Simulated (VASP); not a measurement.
**Vibrations of GaP at several levels of theory**

How much do the zone-centre frequencies of GaP depend on the functional? The starting structure is a measured crystal structure from the Crystallography Open Database.

Program: VASP 6.6.1. Level of theory: Kohn-Sham DFT with plane waves and PAW; LDA, PBEsol, PBE, PBEsol + D3(BJ), r2SCAN, r2SCAN + rVV10 and HSE06. Results are calculated unless marked as measured.

## Step 1: The structure

It takes space group F-43m (No. 216, cubic). Conventional cell: a = 5.451 Å, b = 5.451 Å, c = 5.451 Å, α = 90.00°, β = 90.00°, γ = 90.00°. Nearest to Ga lie 4 P at 2.36 Å. Nearest to P lie 4 Ga at 2.36 Å. Farther neighbours are not listed.

## Step 2: Modes with LDA

LDA, the lowest rung, knows the local density alone. The cell comes from a relaxation at this level, not shown (39.20 Å³).

The input, INCAR:

```
SYSTEM = GaP
PREC = Accurate
ENCUT = 450
EDIFF = 1E-08
NELM = 100
ISMEAR = 0
SIGMA = 0.03
LREAL = .FALSE.
ALGO = Normal
GGA = CA
LORBIT = 11
LWAVE = .FALSE.
LCHARG = .FALSE.
KPAR = 2
IBRION = 8
LEPSILON = .TRUE.
ISIF = 2
```

The input, POSCAR:

```
GaP
1.0
    0.0000000000      2.6962074752      2.6962074752
    2.6962074752      0.0000000000      2.6962074752
    2.6962074752      2.6962074752      0.0000000000
Ga P
1 1
Direct
    0.0000000000      0.0000000000      0.0000000000
    0.7500000000      0.7500000000      0.7500000000
```

The input, KPOINTS:

```
Automatic mesh
0
Gamma
8 8 8
0 0 0
```

Potentials, in the order of the species: Ga_d and P (LDA family, release 64).

Launch:

```console
> mpirun -np 2 vasp_std
```

The program printed:

```text
[banner, memory and clock lines left out]
running    2 mpi-ranks, on    1 nodes
 distrk:  each k-point on    1 cores,    2 groups
 distr:  one band on    1 cores,    1 groups

 POSCAR found type information on POSCAR GaP
 POSCAR found :  2 types and       2 ions
 LDA part: xc-table for (Slater(with rela. corr.)+CA(PZ))
 , standard interpolation
 POSCAR, INCAR and KPOINTS ok, starting setup
 FFT: planning ... GRIDC
 FFT: planning ... GRID_SOFT
 FFT: planning ... GRID
 WAVECAR not read
 entering main loop
       N       E                     dE             d eps       ncg     rms          rms(c)
DAV:   1     0.727432737509E+02    0.72743E+02   -0.88020E+03   770   0.182E+03
DAV:   2    -0.482161136306E+01   -0.77565E+02   -0.74920E+02   799   0.310E+02
DAV:   3    -0.106790281741E+02   -0.58574E+01   -0.58258E+01   974   0.733E+01
DAV:   4    -0.107825074497E+02   -0.10348E+00   -0.10342E+00   939   0.105E+01
DAV:   5    -0.107843397851E+02   -0.18323E-02   -0.18322E-02   948   0.116E+00    0.448E+00
DAV:   6    -0.105054103028E+02    0.27893E+00   -0.46032E-01  1167   0.130E+01    0.289E+00
DAV:   7    -0.104549848860E+02    0.50425E-01   -0.11066E-01   953   0.257E+00    0.108E+00
DAV:   8    -0.104503206703E+02    0.46642E-02   -0.13118E-02   867   0.154E+00    0.195E-01
DAV:   9    -0.104502911307E+02    0.29540E-04   -0.10810E-03  1132   0.512E-01    0.593E-02
DAV:  10    -0.104502895960E+02    0.15348E-05   -0.52911E-05  1139   0.913E-02    0.214E-02
DAV:  11    -0.104502957670E+02   -0.61710E-05   -0.78410E-06   925   0.481E-02    0.546E-03
DAV:  12    -0.104502955706E+02    0.19641E-06   -0.74797E-07  1049   0.129E-02    0.377E-03
DAV:  13    -0.104502955746E+02   -0.39845E-08   -0.11941E-07   849   0.336E-03    0.577E-04
DAV:  14    -0.104502955732E+02    0.13679E-08   -0.57205E-09   527   0.127E-03
   1 F= -.10450296E+02 E0= -.10450296E+02  d E =-.242047E-17
 Linear response reoptimize wavefunctions to high precision
DAV:   1    -0.104502955734E+02   -0.20555E-09   -0.17358E-09   717   0.455E-04
DAV:   2    -0.104502955734E+02   -0.27285E-11   -0.20617E-10   412   0.145E-04
 Linear response G [H, r] |phi>, progress :
  Direction:   1
       N       E                     dE             d eps       ncg     rms
RMM:   1    -0.409482410887E+02   -0.40948E+02    0.16551E+02   893   0.276E+02
RMM:   2    -0.505723601210E+02   -0.96241E+01   -0.44922E+01  1485   0.445E+01
RMM:   3    -0.513540949349E+02   -0.78173E+00   -0.58908E+00  1515   0.116E+01
RMM:   4    -0.514273257107E+02   -0.73231E-01   -0.43082E-01  1536   0.337E+00
RMM:   5    -0.514348564688E+02   -0.75308E-02   -0.41553E-02  1564   0.990E-01
RMM:   6    -0.514323105556E+02    0.25459E-02    0.90301E-03  1558   0.299E-01
RMM:   7    -0.514332364814E+02   -0.92593E-03    0.18275E-03  1594   0.114E-01
RMM:   8    -0.514334076009E+02   -0.17112E-03    0.49391E-04  1579   0.453E-02
RMM:   9    -0.514333840618E+02    0.23539E-04    0.79055E-04  1596   0.201E-02
RMM:  10    -0.514334491388E+02   -0.65077E-04    0.16429E-04  1558   0.998E-03
RMM:  11    -0.514334705402E+02   -0.21401E-04   -0.57987E-05  1412   0.514E-03
RMM:  12    -0.514334650788E+02    0.54613E-05   -0.26725E-06  1247   0.328E-03
RMM:  13    -0.514334660798E+02   -0.10010E-05   -0.12719E-05  1001   0.236E-03
RMM:  14    -0.514334658603E+02    0.21955E-06   -0.10394E-05   811   0.202E-03
RMM:  15    -0.514334660206E+02   -0.16037E-06   -0.12015E-05   697   0.186E-03
RMM:  16    -0.514334658790E+02    0.14164E-06   -0.10528E-05   649   0.181E-03
RMM:  17    -0.514334659288E+02   -0.49810E-07   -0.11209E-05   630   0.172E-03
RMM:  18    -0.514334659728E+02   -0.44032E-07   -0.12098E-05   604   0.172E-03
 Linear response G [H, r] |phi>, progress :
  Direction:   2
       N       E                     dE             d eps       ncg     rms
RMM:   1    -0.400280135162E+02   -0.40028E+02    0.13774E+02   905   0.275E+02
RMM:   2    -0.511792002175E+02   -0.11151E+02   -0.39239E+01  1477   0.442E+01
RMM:   3    -0.527165218656E+02   -0.15373E+01   -0.60931E+00  1489   0.117E+01
RMM:   4    -0.527967773811E+02   -0.80256E-01   -0.43269E-01  1524   0.339E+00
RMM:   5    -0.528048619410E+02   -0.80846E-02   -0.42296E-02  1550   0.953E-01
RMM:   6    -0.528023323308E+02    0.25296E-02    0.92463E-03  1569   0.286E-01
RMM:   7    -0.528032891097E+02   -0.95678E-03    0.16915E-03  1579   0.104E-01
RMM:   8    -0.528034499411E+02   -0.16083E-03    0.43988E-04  1572   0.411E-02
RMM:   9    -0.528034196238E+02    0.30317E-04    0.79703E-04  1587   0.175E-02
RMM:  10    -0.528034853328E+02   -0.65709E-04    0.15419E-04  1552   0.834E-03
RMM:  11    -0.528035056792E+02   -0.20346E-04   -0.46624E-05  1386   0.409E-03
RMM:  12    -0.528035007084E+02    0.49708E-05    0.37344E-06  1232   0.230E-03
RMM:  13    -0.528035010847E+02   -0.37632E-06    0.10774E-07   985   0.160E-03
RMM:  14    -0.528035015957E+02   -0.51100E-06   -0.49912E-06   791   0.124E-03
RMM:  15    -0.528035014410E+02    0.15472E-06   -0.34084E-06   696   0.117E-03
RMM:  16    -0.528035017117E+02   -0.27069E-06   -0.61555E-06   657   0.100E-03
RMM:  17    -0.528035015316E+02    0.18006E-06   -0.42926E-06   622   0.105E-03
RMM:  18    -0.528035018474E+02   -0.31578E-06   -0.76720E-06   597   0.951E-04
RMM:  19    -0.528035014920E+02    0.35536E-06   -0.29550E-06   551   0.993E-04
 Linear response G [H, r] |phi>, progress :
[...]
RMM:   6    -0.119461559897E+01   -0.32710E-02   -0.55665E-04  4880   0.156E-01    0.257E-02
RMM:   7    -0.119437570929E+01    0.23989E-03   -0.31817E-05  4826   0.577E-02    0.725E-03
RMM:   8    -0.119478115867E+01   -0.40545E-03   -0.95923E-06  5032   0.216E-02    0.100E-03
RMM:   9    -0.119473721204E+01    0.43947E-04   -0.15208E-06  5064   0.819E-03    0.506E-04
RMM:  10    -0.119473032253E+01    0.68895E-05    0.59884E-07  5046   0.301E-03    0.158E-04
RMM:  11    -0.119472912639E+01    0.11961E-05   -0.95300E-08  4997   0.124E-03    0.173E-04
RMM:  12    -0.119472469955E+01    0.44268E-05    0.72487E-08  4469   0.460E-04    0.420E-05
RMM:  13    -0.119472376166E+01    0.93789E-06    0.17237E-08  3332   0.188E-04    0.197E-05
RMM:  14    -0.119472484913E+01   -0.10875E-05    0.23322E-09  1919   0.906E-05    0.130E-05
RMM:  15    -0.119472562991E+01   -0.78078E-06   -0.22172E-09  1505   0.630E-05    0.123E-06
 change of polarisation eV/A/(eV/A) component  2 :     0.765     2.268     0.344
 dielectric tensor                  component  2 :     3.529    11.470     1.588
 Linear response to external field, progress :
  Direction:   3
       N       E                     dE             d eps       ncg     rms          rms(c)
RMM:   1    -0.137859394027E+00   -0.13786E+00    0.51850E+00  2749   0.970E+00
RMM:   2    -0.120355602579E+01   -0.10657E+01   -0.10135E-01  4732   0.212E+00    0.150E+00
RMM:   3    -0.116323983629E+01    0.40316E-01   -0.36454E-02  4734   0.124E+00    0.849E-01
RMM:   4    -0.118641672118E+01   -0.23177E-01   -0.42415E-02  4851   0.125E+00    0.153E-01
RMM:   5    -0.119134430631E+01   -0.49276E-02   -0.29302E-03  4786   0.384E-01    0.396E-02
RMM:   6    -0.119461634296E+01   -0.32720E-02   -0.55652E-04  4879   0.156E-01    0.257E-02
RMM:   7    -0.119437567509E+01    0.24067E-03   -0.31886E-05  4828   0.577E-02    0.726E-03
RMM:   8    -0.119478057492E+01   -0.40490E-03   -0.96001E-06  5032   0.216E-02    0.100E-03
RMM:   9    -0.119473640111E+01    0.44174E-04   -0.15188E-06  5064   0.819E-03    0.506E-04
RMM:  10    -0.119472891711E+01    0.74840E-05    0.59883E-07  5048   0.301E-03    0.158E-04
RMM:  11    -0.119472938922E+01   -0.47211E-06   -0.96933E-08  4996   0.124E-03    0.173E-04
RMM:  12    -0.119472424806E+01    0.51412E-05    0.74268E-08  4466   0.460E-04    0.421E-05
RMM:  13    -0.119472487793E+01   -0.62986E-06    0.15692E-08  3322   0.189E-04    0.197E-05
RMM:  14    -0.119472373414E+01    0.11438E-05    0.25994E-09  1934   0.924E-05    0.134E-05
RMM:  15    -0.119472385014E+01   -0.11600E-06   -0.55490E-09  1533   0.633E-05    0.139E-06
 change of polarisation eV/A/(eV/A) component  3 :     0.612     0.538     2.268
 dielectric tensor                  component  3 :     2.824     2.484    11.470
 Linear response DOF=           2
 Linear response progress:
  Degree of freedom:   1/  2
       N       E                     dE             d eps       ncg     rms          rms(c)
RMM:   1    -0.167149496054E+00   -0.16715E+00    0.11630E-01  3208   0.996E+00
RMM:   2    -0.165257898029E+00    0.18916E-02   -0.31827E-02  4568   0.167E+00    0.562E-02
RMM:   3    -0.165518488364E+00   -0.26059E-03   -0.41837E-03  4800   0.449E-01    0.422E-02
RMM:   4    -0.165277577309E+00    0.24091E-03   -0.80582E-04  4980   0.169E-01    0.104E-02
RMM:   5    -0.165327392451E+00   -0.49815E-04   -0.26498E-04  5016   0.459E-02    0.544E-03
RMM:   6    -0.165314100023E+00    0.13292E-04   -0.69580E-05  4961   0.175E-02    0.554E-04
RMM:   7    -0.165310830608E+00    0.32694E-05   -0.45884E-05  4996   0.722E-03    0.461E-04
RMM:   8    -0.165307156292E+00    0.36743E-05   -0.33835E-05  4980   0.317E-03    0.775E-05
RMM:   9    -0.165305806573E+00    0.13497E-05   -0.14520E-05  5032   0.140E-03    0.454E-05
RMM:  10    -0.165304821358E+00    0.98522E-06   -0.68293E-06  5120   0.643E-04    0.331E-05
RMM:  11    -0.165304397038E+00    0.42432E-06   -0.41850E-06  5025   0.292E-04    0.136E-05
RMM:  12    -0.165304131978E+00    0.26506E-06   -0.28521E-06  4900   0.144E-04    0.254E-06
RMM:  13    -0.165304072929E+00    0.59049E-07   -0.19540E-06  5209   0.699E-05    0.159E-06
RMM:  14    -0.165304005364E+00    0.67565E-07   -0.14537E-06  4842   0.332E-05    0.275E-07
RMM:  15    -0.165303967527E+00    0.37837E-07   -0.10867E-06  4247   0.168E-05    0.407E-07
RMM:  16    -0.165303931367E+00    0.36160E-07   -0.80286E-07  3476   0.886E-06    0.158E-07
RMM:  17    -0.165303867365E+00    0.64002E-07   -0.16427E-07  3304   0.524E-06    0.504E-08
 first order change of Fermi-energy   0.10935E-02
 force on displaced ion       1 direction 1 : -10.497  -0.000  -0.000
 Born effective charge ion    1 direction 1 :   2.049   0.000   0.000
 Linear response progress:
  Degree of freedom:   2/  2
       N       E                     dE             d eps       ncg     rms          rms(c)
RMM:   1    -0.507518343755E-01   -0.50752E-01    0.58542E-03  5434   0.210E+00
RMM:   2    -0.473614928158E-01    0.33903E-02   -0.71073E-03  4348   0.634E-01    0.123E-01
RMM:   3    -0.473872443546E-01   -0.25752E-04   -0.57965E-04  4806   0.197E-01    0.597E-02
RMM:   4    -0.476591147012E-01   -0.27187E-03   -0.13096E-04  4693   0.811E-02    0.115E-02
RMM:   5    -0.476685051375E-01   -0.93904E-05   -0.13855E-05  5022   0.279E-02    0.719E-03
RMM:   6    -0.476476269626E-01    0.20878E-04    0.21109E-07  4743   0.107E-02    0.351E-03
RMM:   7    -0.476512663768E-01   -0.36394E-05    0.63133E-07  4943   0.390E-03    0.214E-03
RMM:   8    -0.476493224182E-01    0.19440E-05    0.63145E-07  4829   0.146E-03    0.668E-05
RMM:   9    -0.476489492025E-01    0.37322E-06    0.30735E-08  4895   0.449E-04    0.114E-04
RMM:  10    -0.476486613431E-01    0.28786E-06    0.21477E-08  4759   0.153E-04    0.130E-05
RMM:  11    -0.476487736820E-01   -0.11234E-06    0.73459E-09  4844   0.586E-05    0.567E-06
RMM:  12    -0.476487288671E-01    0.44815E-07    0.61285E-09  4957   0.239E-05    0.120E-06
RMM:  13    -0.476487694144E-01   -0.40547E-07    0.21029E-09  4642   0.951E-06    0.128E-06
RMM:  14    -0.476487395277E-01    0.29887E-07    0.82276E-10  3180   0.370E-06    0.405E-07
RMM:  15    -0.476487268469E-01    0.12681E-07   -0.18502E-09  2126   0.202E-06    0.700E-08
 first order change of Fermi-energy  -0.93217E-03
 force on displaced ion       2 direction 1 : -10.486   0.000   0.000
 Born effective charge ion    2 direction 1 :  -2.189   0.000   0.000
 Born effective charges drift removed
 Linear response finished
```

The job ended after 2 min (2 MPI ranks of Intel Xeon 6975P-C (Granite Rapids), shared host; peak memory 0.45 GiB).

Lines that name or quote the potential files are left out of all logs, and their timing lines are given in words.

From OUTCAR (step 2):

```text
ion  position               nearest neighbor table
   1  0.000  0.000  0.000-   2 2.33   2 2.33   2 2.33   2 2.33
   2  0.750  0.750  0.750-   1 2.33   1 2.33   1 2.33   1 2.33

  LATTYP: Found a face centered cubic cell.
 ALAT       =     5.3924149504

 Subroutine GETGRP returns: Found 24 space group operations
 (whereof 24 operations were pure point group operations)

The static configuration has the point symmetry T_d .

 Found     29 irreducible k-points:

   k-points           NKPTS =     29   k-points in BZ     NKDIM =     29   number of bands    NBANDS=     13

   dimension x,y,z NGX =    28 NGY =   28 NGZ =   28
   dimension x,y,z NGXF=    56 NGYF=   56 NGZF=   56

   ENCUT  =  450.0 eV  33.07 Ry    5.75 a.u.   6.60  6.60  6.60*2*pi/ulx,y,z

   NELECT =      18.0000    total number of electrons

 k-points in reciprocal lattice and weights: Automatic mesh
   0.00000000  0.00000000  0.00000000       0.002
   0.12500000  0.00000000  0.00000000       0.016
   0.25000000  0.00000000  0.00000000       0.016
   0.37500000  0.00000000  0.00000000       0.016
   0.50000000  0.00000000  0.00000000       0.008
   0.12500000  0.12500000  0.00000000       0.012
   0.25000000  0.12500000  0.00000000       0.047
   0.37500000  0.12500000  0.00000000       0.047
   0.50000000  0.12500000  0.00000000       0.047
[...]
-0.37500000  0.50000000  0.12500000       0.023
  -0.25000000  0.50000000  0.25000000       0.012

 average (electrostatic) potential at core
       1 -66.2679       2 -84.3133

  Total       -0.0057455     -0.0057455     -0.0057455     -0.0000000      0.0000000     -0.0000000
  in kB       -0.2348285     -0.2348285     -0.2348285     -0.0000000      0.0000000     -0.0000000
  external PRESSURE =      -0.2348285 kB  Pullay stress =       0.0000000 kB

  energy-cutoff  :      450.00
  volume of cell :       39.20
      direct lattice vectors                 reciprocal lattice vectors
     0.000000000  2.696207475  2.696207475    -0.185445669  0.185445669  0.185445669
     2.696207475  0.000000000  2.696207475     0.185445669 -0.185445669  0.185445669
     2.696207475  2.696207475  0.000000000     0.185445669  0.185445669 -0.185445669

 POSITION                                       TOTAL-FORCE (eV/Angst)
 -----------------------------------------------------------------------------------
      0.00000      0.00000      0.00000         0.000000      0.000000      0.000000
      4.04431      4.04431      4.04431        -0.000000     -0.000000     -0.000000
 -----------------------------------------------------------------------------------
    total drift:                               -0.000000     -0.000000     -0.000000

 MACROSCOPIC STATIC DIELECTRIC TENSOR (including local field effects in DFT)
 ------------------------------------------------------
          11.469652    -0.000000    -0.000000
           0.000000    11.469652     0.000000
          -0.000000    -0.000000    11.469652
 ------------------------------------------------------

 PIEZOELECTRIC TENSOR (including local field effects)  for field in x, y, z        (C/m^2)
          XX          YY          ZZ          XY          YZ          ZX
  --------------------------------------------------------------------------------
  x     0.00000    -0.00000     0.00000     0.00000     0.79163     0.00000
  y    -0.00000     0.00000     0.00000     0.00000     0.00000     0.79163
  z    -0.00000     0.00000     0.00000     0.79163     0.00000     0.00000

 BORN EFFECTIVE CHARGES (including local field effects) (in |e|, cummulative output)
 ---------------------------------------------------------------------------------
 ion    1
    1     2.12202     0.00000     0.00000
    2     0.00000     2.12202     0.00000
    3     0.00000     0.00000     2.12202
 ion    2
    1    -2.12202    -0.00000    -0.00000
    2    -0.00000    -2.12202    -0.00000
    3    -0.00000    -0.00000    -2.12202

 Eigenvectors and eigenvalues of the dynamical matrix
 ----------------------------------------------------

   1 f  =   10.933405 THz    68.696610 2PiTHz  364.699138 cm-1    45.216910 meV
             X         Y         Z           dx          dy          dz
      0.000000  0.000000  0.000000     0.000000    0.000000   -0.554816
      4.044311  4.044311  4.044311     0.000000    0.000000    0.831973

   2 f  =   10.933405 THz    68.696610 2PiTHz  364.699138 cm-1    45.216910 meV
             X         Y         Z           dx          dy          dz
      0.000000  0.000000  0.000000     0.000000    0.554816   -0.000000
      4.044311  4.044311  4.044311    -0.000000   -0.831973    0.000000

   3 f  =   10.933405 THz    68.696610 2PiTHz  364.699138 cm-1    45.216910 meV
             X         Y         Z           dx          dy          dz
      0.000000  0.000000  0.000000    -0.554816    0.000000   -0.000000
      4.044311  4.044311  4.044311     0.831973   -0.000000   -0.000000

   4 f/i=    0.002656 THz     0.016690 2PiTHz    0.088605 cm-1     0.010986 meV
             X         Y         Z           dx          dy          dz
      0.000000  0.000000  0.000000     0.730944   -0.379782   -0.116905
      4.044311  4.044311  4.044311     0.487442   -0.253264   -0.077960

   5 f/i=    0.002656 THz     0.016690 2PiTHz    0.088605 cm-1     0.010986 meV
             X         Y         Z           dx          dy          dz
      0.000000  0.000000  0.000000    -0.000000   -0.244765    0.795154
      4.044311  4.044311  4.044311     0.000000   -0.163225    0.530262

   6 f/i=    0.002656 THz     0.016690 2PiTHz    0.088605 cm-1     0.010986 meV
             X         Y         Z           dx          dy          dz
      0.000000  0.000000  0.000000     0.397368    0.698595    0.215042
      4.044311  4.044311  4.044311     0.264992    0.465870    0.143404

 MACROSCOPIC STATIC DIELECTRIC TENSOR IONIC CONTRIBUTION
 ------------------------------------------------------
           1.981173     0.000000     0.000000
           0.000000     1.981173     0.000000
           0.000000     0.000000     1.981173
 ------------------------------------------------------

 ELASTIC MODULI CONTR FROM IONIC RELAXATION (kBar)
 Direction    XX          YY          ZZ          XY          YZ          ZX
 --------------------------------------------------------------------------------
 XX          -0.0000     -0.0000     -0.0000     -0.0000      0.0000     -0.0000
 YY          -0.0000     -0.0000     -0.0000     -0.0000     -0.0000      0.0000
 ZZ          -0.0000     -0.0000     -0.0000      0.0000     -0.0000     -0.0000
 XY          -0.0000     -0.0000      0.0000   -230.2768      0.0000      0.0000
 YZ           0.0000     -0.0000     -0.0000      0.0000   -230.2768      0.0000
 ZX          -0.0000      0.0000     -0.0000      0.0000      0.0000   -230.2768
 --------------------------------------------------------------------------------

 PIEZOELECTRIC TENSOR IONIC CONTR  for field in x, y, z        (C/m^2)
          XX          YY          ZZ          XY          YZ          ZX
  --------------------------------------------------------------------------------
  x    -0.00000    -0.00000    -0.00000    -0.00000    -0.63556    -0.00000
  y    -0.00000    -0.00000    -0.00000    -0.00000    -0.00000    -0.63556
  z    -0.00000    -0.00000    -0.00000    -0.63556    -0.00000    -0.00000
```

Energies printed during the response cycles are not total energies of the cell.

LDA: the zone-centre mode is T2 364.7 cm⁻¹.

## Going back: too coarse a k mesh for the dielectric tensor

The dielectric tensor of the phonon run in step 2 comes from a 8×8×8 mesh. It converges far more slowly with the k mesh than the energy does, because the transitions with the least energy weigh most and often lie in a small part of the zone. VASP doesn't warn of that, so only denser meshes can show it.

The rerun has a denser mesh (without the modes, to save time). Changes to INCAR:

```diff
-KPAR = 2
+KPAR = 8
-IBRION = 8
```

KPOINTS:

```
Automatic mesh
0
Gamma
16 16 16
0 0 0
```

KPAR shares the k points among the ranks. The runs of the test:

| run | k mesh | ε∞ xx | Born charge xx of the first Ga (e) | Born charge xx of the first P (e) | wall time |
| --- | --- | --- | --- | --- | --- |
| first run | 8×8×8 | 11.470 | 2.122 | -2.122 | 2 min |
| the same again | 8×8×8 | 11.470 | 2.122 | -2.122 | 52 s |
| test | 12×12×12 | 10.686 | 2.069 | -2.069 | 77 s |
| rerun | 16×16×16 | 10.590 | 2.064 | -2.064 | 2.2 min |

The last two rows agree within 0.097 in ε∞ and 0.006 e, so these results are converged in this setting to about that. The first run was on 2 MPI ranks of Intel Xeon 6975P-C (Granite Rapids), shared host. The new runs used another build of VASP 6.6.1, on 8 MPI ranks of AMD EPYC (Zen 3) in a virtual machine, shared host.

ε∞ xx goes from 11.470 to 10.590 (-7.7 %), the Born charge xx of the first Ga goes from 2.122 to 2.064 e (-2.7 %) and the Born charge xx of the first P goes from -2.122 to -2.064 e (-2.7 %). The new values replace the first ones. The other numbers above are still those of the first settings.

(Part 1 of 3 ends here.)

[Lines on the potential files, build, host, timing and source positions are cut from VASP's logs without a mark.]

[Logs are printed without paths, hosts, clocks, repeated set-up lines and the standing remarks that a program may print on its own settings, such as how far it seeks lower states.]

[Hosts, paths, dates, database ids (printed as entryN), source tags and the programs' standing remarks are cut or masked in the printed files.]
